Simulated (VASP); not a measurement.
Set up this calculation in VASP 6.6.1, as the native input.

* Task: relaxation of cell and atoms
* Functional: PBE
* Potentials or basis: VASP PAW PBE potentials, release 64 (B)
* Cutoff: 600 eV
* k mesh: 6 × 6 × 2
* Occupations: gaussian, width 0.1 eV
* Spin: no spin polarisation
* Dipole correction: no
* Further INCAR settings: ALGO = Normal; EDIFF = 1e-06; IBRION = 2; EDIFFG = -0.04; NSW = 90; ISIF = 3

The structure of B lies in POSCAR:

```
B
1.0
    2.4741264900      0.0000000000      0.0000000000
   -1.2370632500      2.1426563900      0.0000000000
    0.0000000000      0.0000000000      9.6651630600
B
7
Direct
    0.0000000000      0.0000000000      0.0000000000
    0.3333333300      0.6666666700      0.1428571400
    0.0000000000      0.0000000000      0.2857142900
    0.6666666700      0.3333333300      0.4285714300
    0.3333333300      0.6666666700      0.5714285700
    0.0000000000      0.0000000000      0.7142857100
    0.6666666700      0.3333333300      0.8571428600
```

The cell was generated, and may not be a known phase.

The input as run:

INCAR

```
SYSTEM = B
PREC = Accurate
ENCUT = 600
EDIFF = 1E-6
ISMEAR = 0
SIGMA = 0.1
LREAL = .False.
LASPH = .True.
NELM = 60
ALGO = Normal
ISIF = 3
LWAVE = .False.
LCHARG = .False.
GGA = PE
IBRION = 2
NSW = 90
EDIFFG = -0.04
```

KPOINTS

```
regular mesh
0
Gamma
  6 6 2
  0 0 0
```

Potentials or basis: VASP PAW PBE potentials, release 64 (B).

The run is started by

```sh
$ cat potpaw_PBE.64/B/POTCAR > POTCAR
$ mpirun -np 1 vasp_std > vasp.out
```

It gave:

```
Relaxed volume                        : 6.49 Å³/atom
Relaxed cell                          : a = 2.397 Å, b = 2.397 Å, c = 9.125 Å, α = 90.00°, β = 90.00°, γ = 120.00°
Space group after relaxing (to 0.1 Å) : P-3m1 (No. 164)
Energy gained by relaxing             : 80.3 meV/atom
Ionic steps                           : 9
Pressure after relaxing               : -0.3 GPa
Largest force after relaxing          : 0.029 eV/Å
```

Caveat: the k points lie up to 0.50 Å⁻¹ apart in the final cell; the highest band isn't always empty, so the run may have too few bands.

It took 47 s on 1 thread of Intel(R) Xeon(R) Platinum 8488C (Sapphire Rapids), on a shared host, peak memory 0.16 GiB.

A closer look at the VASP input:

There is a warning in the output of the VASP run above:

```
Your highest band is occupied at some k-points! Unless you are
performing a calculation for an insulator or semiconductor, without
unoccupied bands, you have included TOO FEW BANDS!! Please increase
the parameter NBANDS in file INCAR to ensure that the highest band
is unoccupied at all k-points. It is always recommended to include
a few unoccupied bands to accelerate the convergence of
molecular-dynamics runs (even for insulators or semiconductors),
since the presence of unoccupied bands improves wavefunction
prediction and helps to suppress 'band-crossings'.
```

With 14 bands the highest one wasn't always empty. A run without an empty band can't tell whether further states should be occupied, and if they should, its results are off.

So the calculation was run again with this line in the INCAR, all else as before:

```
NBANDS = 20
```

The warning no longer appears.

|  | first run | second run |
| --- | --- | --- |
| relaxed volume per atom (Å³) | 6.49 | 6.50 |
| relaxed length of the first cell vector (Å) | 2.397 | 2.397 |
| relaxed length of the third cell vector (Å) | 9.125 | 9.145 |

Here the values hardly move, which could only be known by checking.

Both runs used VASP 6.6.1, the later one in a build with local bug fixes. The second took 40 s on one core of an Intel Xeon 6975P-C, on a shared host.
